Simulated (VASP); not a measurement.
# A vacancy on the Si site in a supercell of SiC (Moissanite 3C), part 8 of 17

Wanted: what a vacancy on the Si site costs in SiC (Moissanite 3C) and how the lattice relaxes round it. The start is a cell from a database of measured crystal structures.

VASP 6.6.1, plane waves and PAW; the level of theory is named at each step.

So far. Step 10 (Defect, share of exact exchange, functional PBE, share …): The run ends at a pressure of 2.22 GPa, with forces up to 0.39 eV/Å.

## (11) Orbitals for perfect supercell, share of exact exchange

This step: PBE; plane waves and PAW (Si, C) (VASP 6.6.1).

System of this step: SiC (Moissanite 3C). The cell holds 72 atoms: 36 Si and 36 C. Cell: a = 9.292 Å, b = 9.292 Å, c = 12.389 Å, α = 60.0°, β = 60.0°, γ = 60.0°. It derives from SiC (Moissanite 3C).

The input, INCAR:

```
SYSTEM = SiC
PREC = Accurate
ENCUT = 400
EDIFF = 1E-05
NELM = 100
ISMEAR = 0
SIGMA = 0.05
LREAL = Auto
ALGO = Fast
GGA = PE
NBANDS = 194
LORBIT = 11
LWAVE = .TRUE.
LCHARG = .FALSE.
ISYM = 0
```

The input, POSCAR:

```
SiC
1.0
    0.0000000000      6.5701792017      6.5701792017
    6.5701792017      0.0000000000      6.5701792017
    8.7602389356      8.7602389356      0.0000000000
Si C
36 36
Direct
    0.0000000000      0.0000000000      0.0000000000
    0.0000000000      0.0000000000      0.2500000000
    0.0000000000      0.0000000000      0.5000000000
    0.0000000000      0.0000000000      0.7500000000
    0.0000000000      0.3333333333      0.0000000000
    0.0000000000      0.3333333333      0.2500000000
    0.0000000000      0.3333333333      0.5000000000
    0.0000000000      0.3333333333      0.7500000000
    0.0000000000      0.6666666667      0.0000000000
    0.0000000000      0.6666666667      0.2500000000
    0.0000000000      0.6666666667      0.5000000000
    0.0000000000      0.6666666667      0.7500000000
    0.3333333333      0.0000000000      0.0000000000
    0.3333333333      0.0000000000      0.2500000000
    0.3333333333      0.0000000000      0.5000000000
    0.3333333333      0.0000000000      0.7500000000
    0.3333333333      0.3333333333      0.0000000000
    0.3333333333      0.3333333333      0.2500000000
    0.3333333333      0.3333333333      0.5000000000
    0.3333333333      0.3333333333      0.7500000000
    0.3333333333      0.6666666667      0.0000000000
    0.3333333333      0.6666666667      0.2500000000
    0.3333333333      0.6666666667      0.5000000000
    0.3333333333      0.6666666667      0.7500000000
    0.6666666667      0.0000000000      0.0000000000
    0.6666666667      0.0000000000      0.2500000000
    0.6666666667      0.0000000000      0.5000000000
    0.6666666667      0.0000000000      0.7500000000
    0.6666666667      0.3333333333      0.0000000000
    0.6666666667      0.3333333333      0.2500000000
    0.6666666667      0.3333333333      0.5000000000
    0.6666666667      0.3333333333      0.7500000000
    0.6666666667      0.6666666667      0.0000000000
    0.6666666667      0.6666666667      0.2500000000
    0.6666666667      0.6666666667      0.5000000000
    0.6666666667      0.6666666667      0.7500000000
    0.2500000000      0.2500000000      0.1875000000
    0.2500000000      0.2500000000      0.4375000000
    0.2500000000      0.2500000000      0.6875000000
    0.2500000000      0.2500000000      0.9375000000
    0.2500000000      0.5833333333      0.1875000000
    0.2500000000      0.5833333333      0.4375000000
    0.2500000000      0.5833333333      0.6875000000
    0.2500000000      0.5833333333      0.9375000000
    0.2500000000      0.9166666667      0.1875000000
    0.2500000000      0.9166666667      0.4375000000
    0.2500000000      0.9166666667      0.6875000000
    0.2500000000      0.9166666667      0.9375000000
    0.5833333333      0.2500000000      0.1875000000
    0.5833333333      0.2500000000      0.4375000000
    0.5833333333      0.2500000000      0.6875000000
    0.5833333333      0.2500000000      0.9375000000
    0.5833333333      0.5833333333      0.1875000000
    0.5833333333      0.5833333333      0.4375000000
    0.5833333333      0.5833333333      0.6875000000
    0.5833333333      0.5833333333      0.9375000000
    0.5833333333      0.9166666667      0.1875000000
    0.5833333333      0.9166666667      0.4375000000
    0.5833333333      0.9166666667      0.6875000000
    0.5833333333      0.9166666667      0.9375000000
    0.9166666667      0.2500000000      0.1875000000
    0.9166666667      0.2500000000      0.4375000000
    0.9166666667      0.2500000000      0.6875000000
    0.9166666667      0.2500000000      0.9375000000
    0.9166666667      0.5833333333      0.1875000000
    0.9166666667      0.5833333333      0.4375000000
    0.9166666667      0.5833333333      0.6875000000
    0.9166666667      0.5833333333      0.9375000000
    0.9166666667      0.9166666667      0.1875000000
    0.9166666667      0.9166666667      0.4375000000
    0.9166666667      0.9166666667      0.6875000000
    0.9166666667      0.9166666667      0.9375000000
```

The input, KPOINTS:

```
Automatic mesh
0
Gamma
1 1 1
0 0 0
```

Potentials, in the order of the species: Si and C (PBE family, release 64).

Command:

```console
$ export OMP_NUM_THREADS=5
$ mpirun -np 1 vasp_gam
```

What it wrote:

```text
[... set-up lines as in an earlier step ...]
 entering main loop
       N       E                     dE             d eps       ncg     rms          rms(c)
DAV:   1     0.146064894862E+04    0.14606E+04   -0.12815E+05   388   0.115E+03
DAV:   2    -0.448747616975E+03   -0.19094E+04   -0.17953E+04   518   0.257E+02
DAV:   3    -0.598373616907E+03   -0.14963E+03   -0.14810E+03   464   0.719E+01
DAV:   4    -0.602031813816E+03   -0.36582E+01   -0.36418E+01   472   0.122E+01
DAV:   5    -0.602111468875E+03   -0.79655E-01   -0.79548E-01   456   0.182E+00    0.525E+01
RMM:   6    -0.532981531056E+03    0.69130E+02   -0.19598E+02   408   0.215E+01    0.243E+01
RMM:   7    -0.534288874528E+03   -0.13073E+01   -0.82901E+01   420   0.150E+01    0.116E+01
RMM:   8    -0.533340728736E+03    0.94815E+00   -0.10102E+01   404   0.598E+00    0.377E+00
RMM:   9    -0.533180821032E+03    0.15991E+00   -0.62689E-01   450   0.211E+00    0.126E+00
RMM:  10    -0.533131736601E+03    0.49084E-01   -0.31913E-01   450   0.900E-01    0.392E-01
RMM:  11    -0.533139247110E+03   -0.75105E-02   -0.35605E-02   442   0.367E-01    0.268E-01
RMM:  12    -0.533138456569E+03    0.79054E-03   -0.16204E-02   476   0.187E-01    0.823E-02
RMM:  13    -0.533138579123E+03   -0.12255E-03   -0.48544E-03   463   0.116E-01    0.694E-02
RMM:  14    -0.533138560868E+03    0.18255E-04   -0.36741E-04   456   0.449E-02    0.421E-02
RMM:  15    -0.533138550218E+03    0.10650E-04   -0.73285E-05   430   0.170E-02    0.200E-02
RMM:  16    -0.533138549820E+03    0.39832E-06   -0.15687E-05   274   0.771E-03
   1 F= -.53313855E+03 E0= -.53313855E+03  d E =-.352795E-11
 writing wavefunctions
```

Wall time 22 s (1 × NVIDIA H100 80GB HBM3, 81559 MiB with 1 MPI rank of AMD EPYC 7R13 (Zen 3), card shared with another run, shared host); peak memory 2 GiB.

OUTCAR, selected parts (step 11):

```text
   NELECT =     288.0000    total number of electrons

 E-fermi :   8.2698

 k-point     1 :       0.0000    0.0000    0.0000
  band No.  band energies     occupation
    ...
    140       7.4152      2.00000
    141       7.4153      2.00000
    142       8.0224      2.00000
    143       8.0232      2.00000
    144       8.0284      2.00000
    145      10.5780      0.00000
    146      10.5780      0.00000
    147      10.6808      0.00000
    148      10.6808      0.00000
    149      10.6808      0.00000
    ...

  Total       -3.7441728     -3.7441377     -2.2094343    -10.1064104      9.6077103      9.6071773
  in kB       -7.9316964     -7.9316221     -4.6804897    -21.4095301     20.3530784     20.3519493
  external PRESSURE =      -6.8479361 kB  Pullay stress =       0.0000000 kB

 POSITION                                       TOTAL-FORCE (eV/Angst)
 -----------------------------------------------------------------------------------
      0.00000      0.00000      0.00000        -0.028829     -0.028845      0.006214
      2.19006      2.19006      0.00000        -0.028805     -0.028834      0.006205
      4.38012      4.38012      0.00000        -0.028846     -0.028869      0.006194
      6.57018      6.57018      0.00000        -0.028805     -0.028835      0.006180
      2.19006      0.00000      2.19006        -0.029025     -0.029338      0.006183
      4.38012      2.19006      2.19006        -0.029022     -0.029340      0.006194
      6.57018      4.38012      2.19006        -0.029008     -0.029338      0.006203
      8.76024      6.57018      2.19006        -0.029004     -0.029317      0.006195
      4.38012      0.00000      4.38012        -0.029000     -0.028951      0.006086
      6.57018      2.19006      4.38012        -0.028994     -0.028936      0.006056
      8.76024      4.38012      4.38012        -0.028998     -0.028948      0.006087
     10.95030      6.57018      4.38012        -0.028988     -0.028948      0.006058
      0.00000      2.19006      2.19006        -0.029347     -0.029043      0.006215
      2.19006      4.38012      2.19006        -0.029320     -0.029038      0.006211
      4.38012      6.57018      2.19006        -0.029336     -0.029025      0.006228
      6.57018      8.76024      2.19006        -0.029312     -0.029000      0.006208
      2.19006      2.19006      4.38012        -0.029505     -0.029520      0.006899
      4.38012      4.38012      4.38012        -0.029501     -0.029508      0.006896
      6.57018      6.57018      4.38012        -0.029484     -0.029499      0.006904
      8.76024      8.76024      4.38012        -0.029496     -0.029506      0.006881
      4.38012      2.19006      6.57018        -0.029603     -0.028379      0.006627
      6.57018      4.38012      6.57018        -0.029588     -0.028374      0.006602
      8.76024      6.57018      6.57018        -0.029631     -0.028405      0.006611
     10.95030      8.76024      6.57018        -0.029596     -0.028366      0.006615
[...]
-----------------------------------------------------------------------------------
    total drift:                               -0.005468     -0.005385      0.004873

  FREE ENERGIE OF THE ION-ELECTRON SYSTEM (eV)
  ---------------------------------------------------
  free  energy   TOTEN  =      -533.1385498196 eV

  energy  without entropy=     -533.1385498196  energy(sigma->0) =     -533.13854982

[... 5 parts as in an earlier step ...]

[... 4 further parts left out ...]
```

This step gave:

- electronic cycles: 16
- electrons: 288
- free energy (TOTEN): -533.1385 eV
- Fermi energy: 8.270 eV
- gap on the k-mesh: 2.550 eV
- least direct gap on the k-mesh: 2.550 eV

Energy at zero smearing: -533.13855 eV.

The run ends at a pressure of -0.68 GPa, with forces up to 0.042 eV/Å.

## (12) Perfect supercell, share of exact exchange, functional HSE06, share of exact exchange 0.1

This step: HSE06; plane waves and PAW (Si, C) (VASP 6.6.1).

The input, INCAR:

```
SYSTEM = SiC
PREC = Normal
ENCUT = 400
EDIFF = 1E-04
NELM = 100
ISMEAR = 0
SIGMA = 0.05
LREAL = Auto
ALGO = All
LHFCALC = .TRUE.
AEXX = 0.1
GGA = PE
HFSCREEN = 0.2
LASPH = .TRUE.
NBANDS = 194
PRECFOCK = Fast
LORBIT = 11
LWAVE = .FALSE.
LCHARG = .FALSE.
ISYM = 0
```

POSCAR is that of step 11.

KPOINTS is that of step 11.

The WAVECAR or CHGCAR of an earlier step is read.

What it wrote:

```text
[banner, memory and clock lines left out]
running    1 mpi-ranks, on    1 nodes
 distrk:  each k-point on    1 cores,    1 groups
 distr:  one band on    1 cores,    1 groups
 Offloading initialized ...    1 GPUs detected
 POSCAR found type information on POSCAR SiC
 POSCAR found :  2 types and      72 ions
 LDA part: xc-table for (Slater+PW92), standard interpolation
 found WAVECAR, reading the header
 POSCAR, INCAR and KPOINTS ok, starting setup
 FFT: planning ... GRIDC
 FFT: planning ... GRID_SOFT
 FFT: planning ... GRID
 reading WAVECAR
 the WAVECAR file was read successfully
 initial charge from wavefunction
 entering main loop
       N       E                     dE             d eps       ncg     rms           ort
SDA:   1    -0.567620882773E+03   -0.56762E+03    0.00000E+00   194   0.327E+00   0.000E+00
 gam= 0.000 g(H,U,f)=  0.306E+00 0.216E-01 0.188E-12 ort(H,U,f) = 0.000E+00 0.000E+00 0.000E+00
 gam= 0.000 trial= 0.400  step=  1.1227 mean=  0.4000
CGA:   2    -0.567805313787E+03   -0.18443E+00   -0.18380E+00   194   0.354E-01   0.186E-02
 gam= 0.108 g(H,U,f)=  0.295E-01 0.595E-02 0.144E-14 ort(H,U,f) =-0.864E-02 0.105E-01 0.349E-14
 gam= 0.108 trial= 0.472  step=  1.0002 mean=  0.4723
CGA:   3    -0.567823031725E+03   -0.17718E-01   -0.17814E-01   194   0.662E-02  -0.363E-03
 gam= 0.187 g(H,U,f)=  0.638E-02 0.241E-03 0.567E-16 ort(H,U,f) =-0.144E-02 0.108E-02 0.293E-15
 gam= 0.187 trial= 0.525  step=  0.9115 mean=  0.5251
CGA:   4    -0.567825996084E+03   -0.29644E-02   -0.29854E-02   194   0.100E-02  -0.109E-03
 gam= 0.151 g(H,U,f)=  0.972E-03 0.298E-04 0.110E-18 ort(H,U,f) =-0.269E-03 0.160E-03 0.778E-18
 gam= 0.151 trial= 0.564  step=  0.8700 mean=  0.5637
CGA:   5    -0.567826424922E+03   -0.42884E-03   -0.42874E-03   194   0.145E-03   0.697E-06
 gam= 0.145 g(H,U,f)=  0.143E-03 0.196E-05 0.271E-21 ort(H,U,f) =-0.910E-05 0.980E-05 0.726E-20
 gam= 0.145 trial= 0.594  step=  0.6918 mean=  0.5943
CGA:   6    -0.567826475694E+03   -0.50772E-04   -0.50351E-04   194   0.198E-04   0.864E-05
 gam= 0.136 g(H,U,f)=  0.191E-04 0.647E-06 0.627E-21 ort(H,U,f) = 0.922E-05-0.574E-06-0.208E-20
 gam= 0.136 trial= 0.604  step=  0.7882 mean=  0.6041
 final diagonalization occupied
   1 F= -.56782648E+03 E0= -.56782648E+03  d E =-.232603E-17
```

Elapsed: 2.1 min, on 1 × NVIDIA H100 80GB HBM3, 81559 MiB with 1 MPI rank; peak memory 1.4 GiB.

Parts of OUTCAR (step 12):

```text
   NELECT =     288.0000    total number of electrons

  exchange ACFDT corr.  =        -0.00000000  see jH, gK, PRB 81, 115126

  exchange ACFDT corr.  =         0.00000000  see jH, gK, PRB 81, 115126

 E-fermi :   8.0811

 k-point     1 :       0.0000    0.0000    0.0000
  band No.  band energies     occupation
    ...
    140       7.1137      2.00000
    141       7.1137      2.00000
    142       7.7442      2.00000
    143       7.7454      2.00000
    144       7.7775      2.00000
    145      10.7347      0.00000
    146      10.7347      0.00000
    147      10.8374      0.00000
    148      10.8374      0.00000
    149      10.8374      0.00000
    ...

 POSITION                                       TOTAL-FORCE (eV/Angst)
 -----------------------------------------------------------------------------------
      0.00000      0.00000      0.00000        -0.031743     -0.031118      0.008657
      2.19006      2.19006      0.00000        -0.031639     -0.031047      0.008486
      4.38012      4.38012      0.00000        -0.031328     -0.030736      0.007433
      6.57018      6.57018      0.00000        -0.031476     -0.030861      0.007585
      2.19006      0.00000      2.19006        -0.031586     -0.031545      0.008570
      4.38012      2.19006      2.19006        -0.031736     -0.031630      0.008073
      6.57018      4.38012      2.19006        -0.031102     -0.030684      0.007840
      8.76024      6.57018      2.19006        -0.030973     -0.030604      0.008395
      4.38012      0.00000      4.38012        -0.031786     -0.031817      0.008038
      6.57018      2.19006      4.38012        -0.031459     -0.031270      0.008459
      8.76024      4.38012      4.38012        -0.030810     -0.030555      0.008128
     10.95030      6.57018      4.38012        -0.031089     -0.031092      0.007729
      0.00000      2.19006      2.19006        -0.031762     -0.031427      0.008149
      2.19006      4.38012      2.19006        -0.031763     -0.031538      0.007674
      4.38012      6.57018      2.19006        -0.030890     -0.030877      0.007448
      6.57018      8.76024      2.19006        -0.030841     -0.030737      0.007974
      2.19006      2.19006      4.38012        -0.031614     -0.031865      0.007785
      4.38012      4.38012      4.38012        -0.031142     -0.031342      0.008211
      6.57018      6.57018      4.38012        -0.030655     -0.030842      0.007830
      8.76024      8.76024      4.38012        -0.031101     -0.031309      0.007405
      4.38012      2.19006      6.57018        -0.031133     -0.031482      0.008747
      6.57018      4.38012      6.57018        -0.031317     -0.031421      0.008520
      8.76024      6.57018      6.57018        -0.030981     -0.031305      0.007413
     10.95030      8.76024      6.57018        -0.030869     -0.031430      0.007612
[...]
-----------------------------------------------------------------------------------
    total drift:                                0.000796      0.000907      0.002116

  FREE ENERGIE OF THE ION-ELECTRON SYSTEM (eV)
  ---------------------------------------------------
  free  energy   TOTEN  =      -567.8264756942 eV

  energy  without entropy=     -567.8264756942  energy(sigma->0) =     -567.82647569

[... 6 parts as in an earlier step ...]

[... 3 further parts left out ...]
```

The k-mesh is coarse for exact exchange; levels may shift by about 0.1 eV on a finer one. The PAW data sets were made with PBE, which is usual practice but a small mismatch for other functionals.

This step gave:

| Property | Result |
| --- | --- |
| electronic cycles | 6 |
| free energy (TOTEN) | -567.8265 eV |
| Fermi energy | 8.081 eV |
| gap on the k-mesh | 2.957 eV |
| least direct gap on the k-mesh | 2.957 eV |

Energy at zero smearing: -567.82648 eV.

## Rerun: a supercell's Γ point misses the host's band edge

The input and log of the main run discussed here aren't shown above.

The perfect supercell at PBE is run at the Γ point alone, like the defect. That samples only those points of the crystal's zone that fold onto Γ. The conduction minimum of cubic SiC lies at X, which doesn't, so the supercell's lowest empty level lies far above the true band edge. VASP doesn't warn of that.

Below, "first run" is the single point of SiC at PBE with ALGO = Normal, whose input and log are not printed here. The reruns take the primitive cell of the same crystal, on even meshes, which hold X. Changes from the first run's INCAR to the rerun's:

```diff
-LREAL = Auto
+LREAL = .FALSE.
-NBANDS = 194
+NBANDS = 8
```

The rerun's KPOINTS:

```
Automatic mesh
0
Gamma
8 8 8
0 0 0
```

Started by `mpirun -np 4 vasp_std`, the last run ends with:

```text
DAV:   9    -0.150644832410E+02   -0.27622E-03   -0.82353E-04  6424   0.240E-01    0.105E-01
DAV:  10    -0.150645948829E+02   -0.11164E-03   -0.21184E-04  5360   0.114E-01    0.219E-02
DAV:  11    -0.150645955235E+02   -0.64061E-06   -0.41430E-05  2320   0.400E-02
   1 F= -.15064596E+02 E0= -.15064596E+02  d E =-.189098E-15
```

The runs side by side:

| run | atoms | k mesh | gap (eV) | wall time |
| --- | --- | --- | --- | --- |
| first run | 72 | 1×1×1 | 2.55 | 15 s on a GPU |
| the same again | 72 | 1×1×1 | 2.55 | 24 s on 4 ranks |
| test | 2 | 6×6×6 | 1.37 | 2.7 s on 4 ranks |
| rerun | 2 | 8×8×8 | 1.37 | 5.4 s on 4 ranks |

The last two rows agree within 0.01 eV, so the tabulated values have converged to about that. The first run was on 1 × NVIDIA H100 80GB HBM3 (shared with other runs) with 1 MPI rank × 5 threads of AMD EPYC 7R13 (Zen 3), shared host. The later ones used another build of VASP 6.6.1, on AMD EPYC (Zen 4) in virtual machines on shared hosts.

The host's gap at this level is 1.37 eV, not 2.55 eV. So the mesh's error in the gap is 1.2 eV, far more than the 0.1 eV suggested above. Gaps above at Γ alone, and distances from the lowest empty level, don't refer to the true conduction band.

Both supercells were also run again at this level on a 2×2×1 mesh, which holds X. No denser mesh was tried for the defect. Its levels are counted from the perfect cell's valence top, with no alignment or charge correction:

| runs | k mesh | perfect cell's gap (eV) | defect cell's highest filled level (eV) | its lowest empty level (eV) | E(defect) - E(perfect) (eV) | moment (μB) | wall times, perfect and defect |
| --- | --- | --- | --- | --- | --- | --- | --- |
| first | 1×1×1 | 2.55 | 0.39 | 1.02 | 20.03 | 3.00 | 15 s on a GPU and 24 s on a GPU |
| again, moment free | 2×2×1 | 1.36 | no gap | no gap | 21.01 | 1.50 | 60 s on 4 ranks and 4 min on 4 ranks |
| again, NUPDOWN = 3 | 2×2×1 | 1.36 | 0.40 | 0.60 | 21.08 | 3.00 | 60 s on 4 ranks and 2.3 min on 4 ranks |

The isolated vacancy has a moment of 3 μB and a gap. With the moment free, this mesh doesn't give that state, so that row doesn't describe the isolated defect. The levels of an isolated defect wouldn't depend on the k point. That they move so far shows that this cell is too small for the vacancy, so none of these rows is a converged value for it.

[end of part 8 of 17]

[Lines on the potential files, build, host, timing and source positions are cut from VASP's logs without a mark.]

[Logs are printed without paths, hosts, clocks, repeated set-up lines and the standing remarks that a program may print on its own settings, such as how far it seeks lower states.]

[Hosts, paths, dates, database ids (printed as entryN), source tags and the programs' standing remarks are cut or masked in the printed files.]

[In band tables of VASP the shares of atoms and orbitals are scaled to a sum of 1 inside the atoms' spheres.]

[Runs that stopped without an error message from VASP are left out.]
